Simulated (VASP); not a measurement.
# InSb (F-43m) in VASP: a series of runs

One composition, InSb, is run at these levels: HSE06, LDA, PBEsol; tasks: band structure.

Program: VASP 6.6.1. These are calculated values, not measurements. Logs are shortened: lines on timing, memory, paths and dates and some standing lists are left out, and cuts for length are marked.

**Measured values to compare with.**

From “Electronic Structure and Epitaxy of CdTe Shells on InSb Nanowires”, 2021, arxiv:2111.05126, for a bulk crystal of InSb: band gap 0.24 eV.

The results are compared with them further down.

## 1. Starting point

It takes space group F-43m (No. 216, cubic). The conventional cell has a = 6.521 Å, b = 6.521 Å, c = 6.521 Å, α = 90.00°, β = 90.00°, γ = 90.00°. In (site symmetry -43m) is surrounded by 4 Sb at 2.82 Å. Around Sb (site symmetry -43m) lie 4 In at 2.82 Å.

The cell is a database's computed one.

## 2. Band structure, HSE06, non-collinear spin, zero start, spin-orbit coupling

File POSCAR:

```
InSb                                    
1.0
    0.0000000000      3.2606138137      3.2606138137
    3.2606138137      0.0000000000      3.2606138137
    3.2606138137      3.2606138137      0.0000000000
  In              Sb            
     1     1
Direct
     0.2500000000000000    0.2500000000000000    0.2500000000000000
     0.0000000000000000    0.0000000000000000    0.0000000000000000
```

File INCAR.step1:

```
PREC     = Accurate       # precision mode
ENCUT    = 520            # plane-wave cutoff, eV
EDIFF    = 1E-5           # SCF threshold, eV
ISMEAR   = 0              # smearing method
SIGMA    = 0.02           # smearing width, eV
LREAL    = F              # projectors in reciprocal space
LASPH    = T              # aspherical terms in the spheres
NELM     = 100            # most SCF steps
ALGO     = Normal         # electronic algorithm
ISIF     = 2              # what is computed and relaxed
LWAVE    = T              # write WAVECAR
LCHARG   = F              # write CHGCAR
MAGMOM   = 0 0 0 0 0 0    # initial moments
LORBIT   = 11             # projections on sites
LSORBIT  = T              # spin-orbit coupling
GGA_COMPAT= F            
NBANDS   = 30             # bands
GGA      = PE             # functional
KPAR     = 4
```

File INCAR.step2:

```
PREC     = Accurate       # precision mode
ENCUT    = 520            # plane-wave cutoff, eV
EDIFF    = 1E-6           # SCF threshold, eV
ISMEAR   = 0              # smearing method
SIGMA    = 0.02           # smearing width, eV
LREAL    = F              # projectors in reciprocal space
LASPH    = T              # aspherical terms in the spheres
NELM     = 100            # most SCF steps
ALGO     = Normal         # electronic algorithm
ISIF     = 2              # what is computed and relaxed
LWAVE    = F              # write WAVECAR
LCHARG   = F              # write CHGCAR
MAGMOM   = 0 0 0 0 0 0    # initial moments
LORBIT   = 11             # projections on sites
LSORBIT  = T              # spin-orbit coupling
GGA_COMPAT= F            
GGA      = PE             # functional
LHFCALC  = T              # exact exchange
HFSCREEN = 0.2            # screening, 1/A
PRECFOCK = Fast         
NBANDS   = 30             # bands
ISTART   = 1            
KPAR     = 4
```

File KPOINTS:

```
Automatic mesh
0
Gamma
  4 4 4
```

File KPOINTS_OPT:

```
path GXWKGLUWLK,UX
12
line-mode
reciprocal
 0.0000000000  0.0000000000  0.0000000000  G
 0.5000000000  0.0000000000  0.5000000000  X

 0.5000000000  0.0000000000  0.5000000000  X
 0.5000000000  0.2500000000  0.7500000000  W

 0.5000000000  0.2500000000  0.7500000000  W
 0.3750000000  0.3750000000  0.7500000000  K

 0.3750000000  0.3750000000  0.7500000000  K
 0.0000000000  0.0000000000  0.0000000000  G

 0.0000000000  0.0000000000  0.0000000000  G
 0.5000000000  0.5000000000  0.5000000000  L

 0.5000000000  0.5000000000  0.5000000000  L
 0.6250000000  0.2500000000  0.6250000000  U

 0.6250000000  0.2500000000  0.6250000000  U
 0.5000000000  0.2500000000  0.7500000000  W

 0.5000000000  0.2500000000  0.7500000000  W
 0.5000000000  0.5000000000  0.5000000000  L

 0.5000000000  0.5000000000  0.5000000000  L
 0.3750000000  0.3750000000  0.7500000000  K

 0.6250000000  0.2500000000  0.6250000000  U
 0.5000000000  0.0000000000  0.5000000000  X
```

Potentials or basis: VASP PAW PBE potentials, release 64 (In_d, Sb).

Command:

```bash
$ cat potpaw_PBE.64/In_d/POTCAR potpaw_PBE.64/Sb/POTCAR > POTCAR
$ cp INCAR.step1 INCAR
$ mpirun -np 4 vasp_ncl > vasp.out
$ cp INCAR.step2 INCAR
$ mpirun -np 4 vasp_ncl > vasp.out
```

OUTCAR:

```text
PREC = Accurate
   ENCUT = 520
   EDIFF = 1E-6
   ISMEAR = 0
   LREAL = F
   LASPH = T
   NELM = 100
   ISIF = 2
   LORBIT = 11
   LSORBIT = T
   GGA = PE
   LHFCALC = T
   HFSCREEN = 0.2
   PRECFOCK = Fast
   ISTART = 1

 ion  position               nearest neighbor table
   1  0.250  0.250  0.250-   2 2.82   2 2.82   2 2.82   2 2.82
   2  0.000  0.000  0.000-   1 2.82   1 2.82   1 2.82   1 2.82

  LATTYP: Found a face centered cubic cell.
 ALAT       =     6.5212276274

  Lattice vectors:

 A1 = (   0.0000000000,   3.2606138137,   3.2606138137)
 A2 = (   3.2606138137,   0.0000000000,   3.2606138137)
 A3 = (   3.2606138137,   3.2606138137,   0.0000000000)

Analysis of symmetry for initial positions (statically):
=====================================================================
 Subroutine PRICEL returns:
 Original cell was already a primitive cell.

 Routine SETGRP: Setting up the symmetry group for a
 face centered cubic supercell.

 Subroutine GETGRP returns: Found 24 space group operations
 (whereof 24 operations were pure point group operations)
 out of a pool of 48 trial point group operations.

The static configuration has the point symmetry T_d .

Analysis of symmetry for dynamics (positions and initial velocities):
=====================================================================
 Subroutine PRICEL returns:
 Original cell was already a primitive cell.

 Routine SETGRP: Setting up the symmetry group for a
 face centered cubic supercell.

 Subroutine GETGRP returns: Found 24 space group operations
 (whereof 24 operations were pure point group operations)
 out of a pool of 48 trial point group operations.

The dynamic configuration has the point symmetry T_d .

Analysis of structural, dynamic, and magnetic symmetry:
=====================================================================
 Subroutine PRICEL returns:
 Original cell was already a primitive cell.

 Routine SETGRP: Setting up the symmetry group for a
 face centered cubic supercell.

 Subroutine GETGRP returns: Found 24 space group operations
 (whereof 24 operations were pure point group operations)
 out of a pool of 48 trial point group operations.

The overall configuration has the point symmetry T_d .

 Subroutine INISYM returns: Found 24 space group operations
 (whereof 24 operations are pure point group operations),
 and found     1 'primitive' translations

----------------------------------------------------------------------------------------

                                     Primitive cell

  volume of cell :      69.3311

  direct lattice vectors                    reciprocal lattice vectors
     0.000000000  3.260613814  3.260613814    -0.153345360  0.153345360  0.153345360
     3.260613814  0.000000000  3.260613814     0.153345360 -0.153345360  0.153345360
     3.260613814  3.260613814  0.000000000     0.153345360  0.153345360 -0.153345360

  length of vectors
     4.611204277  4.611204277  4.611204277     0.265601955  0.265601955  0.265601955

  position of ions in fractional coordinates (direct lattice)
     0.250000000  0.250000000  0.250000000
     0.000000000  0.000000000  0.000000000

  ion indices of the primitive-cell ions
   primitive index   ion index
                 1           1
                 2           2

----------------------------------------------------------------------------------------

 KPOINTS: Automatic mesh

Automatic generation of k-mesh.
 Grid dimensions read from file:
 generate k-points for:    4    4    4

 Generating k-lattice:

  Cartesian coordinates                     Fractional coordinates (reciprocal lattice)
[... 74 lines left out ...]
   NKREDX  =     1    reduce k-point grid by
   NKREDY  =     1    reduce k-point grid by
   NKREDZ  =     1    reduce k-point grid by
   AEXX    =    0.2500 exact exchange contribution
   HFSCREEN=    0.2000 screening length (either q_TF or 0.3 A-1)
   HFSCREENC=   0.2000 screening length for correlation (either q_TF or 0.3 A-1)
   ENCUTFOCK=  -1.0 apply spherical cutoff to Coloumb kernel
   IVDW    =     0    specifies the selected vdW correction
   LEPSILON=     F    determine dielectric tensor
   LRPA    =     F    only Hartree local field effects (RPA)
 Gauss-broadening in eV      SIGMA  =   0.02
  energy-cutoff  :      520.00
  volume of cell :       69.33
 maximum number of plane-waves:      3786
 NGX is ok and might be reduce to    36
  NGX = 20; NGY = 20; NGZ = 20

 number of electron      17.9999994 magnetization      -0.0000000     -0.0000003     -0.0000001

 number of electron      17.9999994 magnetization       0.0000000     -0.0000000     -0.0000000

 number of electron      17.9999994 magnetization      -0.0000000      0.0000000      0.0000000

 number of electron      17.9999994 magnetization       0.0000000      0.0000000      0.0000000

 Free energy of the ion-electron system (eV)
  ---------------------------------------------------
  ext. energy  EPLUGINS =         0.00000000
  ---------------------------------------------------
  free energy    TOTEN  =        -8.45978515 eV

  energy without entropy =       -8.45978515  energy(sigma->0) =       -8.45978515

 E-fermi :   4.8309     XC(G=0):  -7.1677

 val. band max:        4.7458684553   @ k =   0.0000   0.0000   0.0000
 cond. band min:       4.9601358879   @ k =   0.0000   0.0000   0.0000
 fundamental gap:      0.2142674326
 Fermi energy:         4.8309285315

 k-point     1 :       0.0000    0.0000    0.0000
  band No.  band energies     occupation
      1     -12.3579      1.00000
      2     -12.3579      1.00000
      3     -12.3579      1.00000
      4     -12.3579      1.00000
      5     -11.5089      1.00000
      6     -11.5089      1.00000
[... 319 lines left out ...]
     29      15.1437      0.00000
     30      15.3260      0.00000

------------------------ aborting loop because EDIFF is reached ----------------------------------------

  FORCE on cell =-STRESS in cart. coord.  units (eV):
  Direction    XX          YY          ZZ          XY          YZ          ZX
  --------------------------------------------------------------------------------------
  -------------------------------------------------------------------------------------
  Total        0.0855419      0.0855419      0.0855419      0.0000000      0.0000000      0.0000000
  in kB        1.9767940      1.9767940      1.9767940      0.0000000      0.0000000      0.0000000
  external PRESSURE =       1.9767940 kB  Pullay stress =       0.0000000 kB

 VOLUME and BASIS-vectors are now :
 -----------------------------------------------------------------------------
  energy-cutoff  :      520.00
  volume of cell :       69.33
      direct lattice vectors                 reciprocal lattice vectors
     0.000000000  3.260613814  3.260613814    -0.153345360  0.153345360  0.153345360
     3.260613814  0.000000000  3.260613814     0.153345360 -0.153345360  0.153345360
     3.260613814  3.260613814  0.000000000     0.153345360  0.153345360 -0.153345360

 POSITION                                       TOTAL-FORCE (eV/Angst)
 -----------------------------------------------------------------------------------
      1.63031      1.63031      1.63031         0.000000     -0.000000     -0.000000
      0.00000      0.00000      0.00000        -0.000000      0.000000      0.000000
 -----------------------------------------------------------------------------------
    total drift:                               -0.000003      0.000001     -0.000003

  FREE ENERGIE OF THE ION-ELECTRON SYSTEM (eV)
  ---------------------------------------------------
  free  energy   TOTEN  =        -8.4597851537 eV

  energy  without entropy=       -8.4597851536  energy(sigma->0) =       -8.45978515

 Spin-Orbit-Coupling matrix elements

 Ion:    1  E_soc:     -0.0685651
 l=   1
     0.0000000    -0.0052948    -0.0052948
    -0.0052948     0.0000000    -0.0052948
    -0.0052948    -0.0052948     0.0000000
 l=   2
     0.0000000    -0.0012386     0.0000000    -0.0012386    -0.0048941
    -0.0012386     0.0000000    -0.0036706    -0.0012386    -0.0012235
     0.0000000    -0.0036706     0.0000000    -0.0036706     0.0000000
    -0.0012386    -0.0012386    -0.0036706     0.0000000    -0.0012235
    -0.0048941    -0.0012235     0.0000000    -0.0012235     0.0000000
 l=   3
     0.0000000     0.0000000     0.0000000     0.0000000     0.0000000     0.0000000     0.0000000
     0.0000000     0.0000000     0.0000000     0.0000000     0.0000000     0.0000000     0.0000000
     0.0000000     0.0000000     0.0000000     0.0000000     0.0000000     0.0000000     0.0000000
     0.0000000     0.0000000     0.0000000     0.0000000     0.0000000     0.0000000     0.0000000
     0.0000000     0.0000000     0.0000000     0.0000000     0.0000000     0.0000000     0.0000000
     0.0000000     0.0000000     0.0000000     0.0000000     0.0000000     0.0000000     0.0000000
     0.0000000     0.0000000     0.0000000     0.0000000     0.0000000     0.0000000     0.0000000

 Ion:    2  E_soc:     -0.1167096
 l=   1
     0.0000000    -0.0193541    -0.0193541
    -0.0193541     0.0000000    -0.0193541
    -0.0193541    -0.0193541     0.0000000
 l=   2
     0.0000000    -0.0000451     0.0000000    -0.0000451    -0.0000524
    -0.0000451     0.0000000    -0.0000393    -0.0000451    -0.0000131
     0.0000000    -0.0000393     0.0000000    -0.0000393     0.0000000
    -0.0000451    -0.0000451    -0.0000393     0.0000000    -0.0000131
    -0.0000524    -0.0000131     0.0000000    -0.0000131     0.0000000
 l=   3
     0.0000000     0.0000000     0.0000000     0.0000000     0.0000000     0.0000000     0.0000000
     0.0000000     0.0000000     0.0000000     0.0000000     0.0000000     0.0000000     0.0000000
     0.0000000     0.0000000     0.0000000     0.0000000     0.0000000     0.0000000     0.0000000
     0.0000000     0.0000000     0.0000000     0.0000000     0.0000000     0.0000000     0.0000000
     0.0000000     0.0000000     0.0000000     0.0000000     0.0000000     0.0000000     0.0000000
     0.0000000     0.0000000     0.0000000     0.0000000     0.0000000     0.0000000     0.0000000
     0.0000000     0.0000000     0.0000000     0.0000000     0.0000000     0.0000000     0.0000000

 total charge

# of ion       s       p       d       tot
------------------------------------------
    1        0.864   0.720   9.880  11.464
    2        1.133   1.559   0.020   2.712
--------------------------------------------------
tot          1.996   2.278   9.901  14.175

 magnetization (x)

# of ion       s       p       d       tot
------------------------------------------
    1        0.000  -0.000   0.000  -0.000
    2        0.000  -0.000   0.000   0.000
--------------------------------------------------
tot          0.000  -0.000   0.000  -0.000

 magnetization (y)

# of ion       s       p       d       tot
------------------------------------------
    1        0.000   0.000  -0.000   0.000
    2        0.000  -0.000  -0.000   0.000
--------------------------------------------------
tot          0.000   0.000  -0.000   0.000

 magnetization (z)

# of ion       s       p       d       tot
------------------------------------------
    1       -0.000   0.000   0.000  -0.000
    2       -0.000   0.000   0.000  -0.000
--------------------------------------------------
tot         -0.000   0.000   0.000  -0.000
```

Run time: 63 min. Hardware: 4 MPI ranks of Intel Xeon 6975P-C (Granite Rapids), shared host; peak memory 0.5 GiB.

Results:

```
Free energy                                           : -8.4598 eV
Pressure                                              : 0.2 GPa
Net moment                                            : 0.00 μB per cell
Valence electrons inside the program's atomic spheres : In 11.46; Sb 2.71
```

Moments on the atoms (μB; x, y, z):
```
In  0.00 0.00 0.00
Sb  0.00 0.00 0.00
```

Caveat: the k mesh is coarse (spacing up to 0.42 Å⁻¹), so the values aren't converged, least of all with exact exchange; the PAW data sets were made with another functional, which shifts forces and pressure a little.

## 3. Band structure, LDA

This run uses another cell than the first one, of 33.56 Å³/atom, 0.968 times its volume.

File INCAR:

```
SYSTEM = InSb
PREC     = Accurate       ! precision mode
ENCUT    = 300            ! plane-wave cutoff, eV
EDIFF    = 1E-6           ! SCF threshold, eV
ISMEAR   = 0              ! smearing method
SIGMA    = 0.02           ! smearing width, eV
LREAL    = .False.        ! projectors in reciprocal space
LASPH    = .True.         ! aspherical terms in the spheres
NELM     = 80             ! most SCF steps
ALGO     = Fast           ! electronic algorithm
ISIF     = 2              ! what is computed and relaxed
LWAVE    = .False.        ! write WAVECAR
LCHARG   = .False.        ! write CHGCAR
```

File KPOINTS:

```
Automatic mesh
0
Gamma
  5 5 5
  0 0 0
```

File POSCAR:

```
InSb                                    
1.0
    0.0000000000      3.2255169473      3.2255169473
    3.2255169473      0.0000000000      3.2255169473
    3.2255169473      3.2255169473      0.0000000000
  In              Sb            
     1     1
Direct
     0.2500000000000000    0.2500000000000000    0.2500000000000000
     0.0000000000000000    0.0000000000000000    0.0000000000000000
```

KPOINTS_OPT: that of step 2 with these lines changed.

```diff
@@ -1,3 +1,3 @@
 path GXWKGLUWLK,UX
-12
+10
 line-mode
```

Potentials or basis: VASP PAW LDA potentials, release 64 (In_d, Sb).

Command:

```bash
$ cat potpaw_LDA.64/In_d/POTCAR potpaw_LDA.64/Sb/POTCAR > POTCAR
$ mpirun -np 1 vasp_std > vasp.out
```

It took 22 s on 1 thread of AMD EPYC 7R13 (Zen 3), shared host; peak memory 0.11 GiB.

Results (log left out):

```yaml
Free_energy: -8.1570 eV
Pressure: 0.1 GPa
Band_gap_along_the_path: none (metal or under the smearing width)
```

Levels at the corners of the path, in eV from the Fermi level:
```csv
point,band 5,band 6,band 7,band 8,band 9,band 10,band 11,band 12,band 13
Γ,-14.50,-10.86,-0.30,-0.01,-0.01,-0.01,2.89,2.89,2.89
X,-14.49,-8.83,-6.05,-2.33,-2.33,1.21,1.23,8.11,8.11
X,-14.49,-8.83,-6.05,-2.33,-2.33,1.21,1.23,8.11,8.11
W,-14.50,-8.79,-5.94,-2.95,-2.83,3.47,3.90,4.15,4.83
W,-14.50,-8.79,-5.94,-2.95,-2.83,3.47,3.90,4.15,4.83
K,-14.49,-8.87,-5.91,-3.22,-1.98,1.51,3.63,6.19,6.39
K,-14.49,-8.87,-5.91,-3.22,-1.98,1.51,3.63,6.19,6.39
Γ,-14.50,-10.86,-0.30,-0.01,-0.01,-0.01,2.89,2.89,2.89
Γ,-14.50,-10.86,-0.30,-0.01,-0.01,-0.01,2.89,2.89,2.89
L,-14.50,-9.46,-5.75,-1.04,-1.04,0.43,3.75,3.75,5.91
L,-14.50,-9.46,-5.75,-1.04,-1.04,0.43,3.75,3.75,5.91
U,-14.49,-8.87,-5.91,-3.22,-1.98,1.51,3.63,6.19,6.39
U,-14.49,-8.87,-5.91,-3.22,-1.98,1.51,3.63,6.19,6.39
W,-14.50,-8.79,-5.94,-2.95,-2.83,3.47,3.90,4.15,4.83
W,-14.50,-8.79,-5.94,-2.95,-2.83,3.47,3.90,4.15,4.83
L,-14.50,-9.46,-5.75,-1.04,-1.04,0.43,3.75,3.75,5.91
L,-14.50,-9.46,-5.75,-1.04,-1.04,0.43,3.75,3.75,5.91
K,-14.49,-8.87,-5.91,-3.22,-1.98,1.51,3.63,6.19,6.39
U,-14.49,-8.87,-5.91,-3.22,-1.98,1.51,3.63,6.19,6.39
X,-14.49,-8.83,-6.05,-2.33,-2.33,1.21,1.23,8.11,8.11
```

Caveat: spin-orbit coupling is left out, which moves the levels of the heavy elements; this crystal is a semiconductor, whose small gap the functional closes, so the metal is an error of the method.

(Part 1 of 2 ends here.)
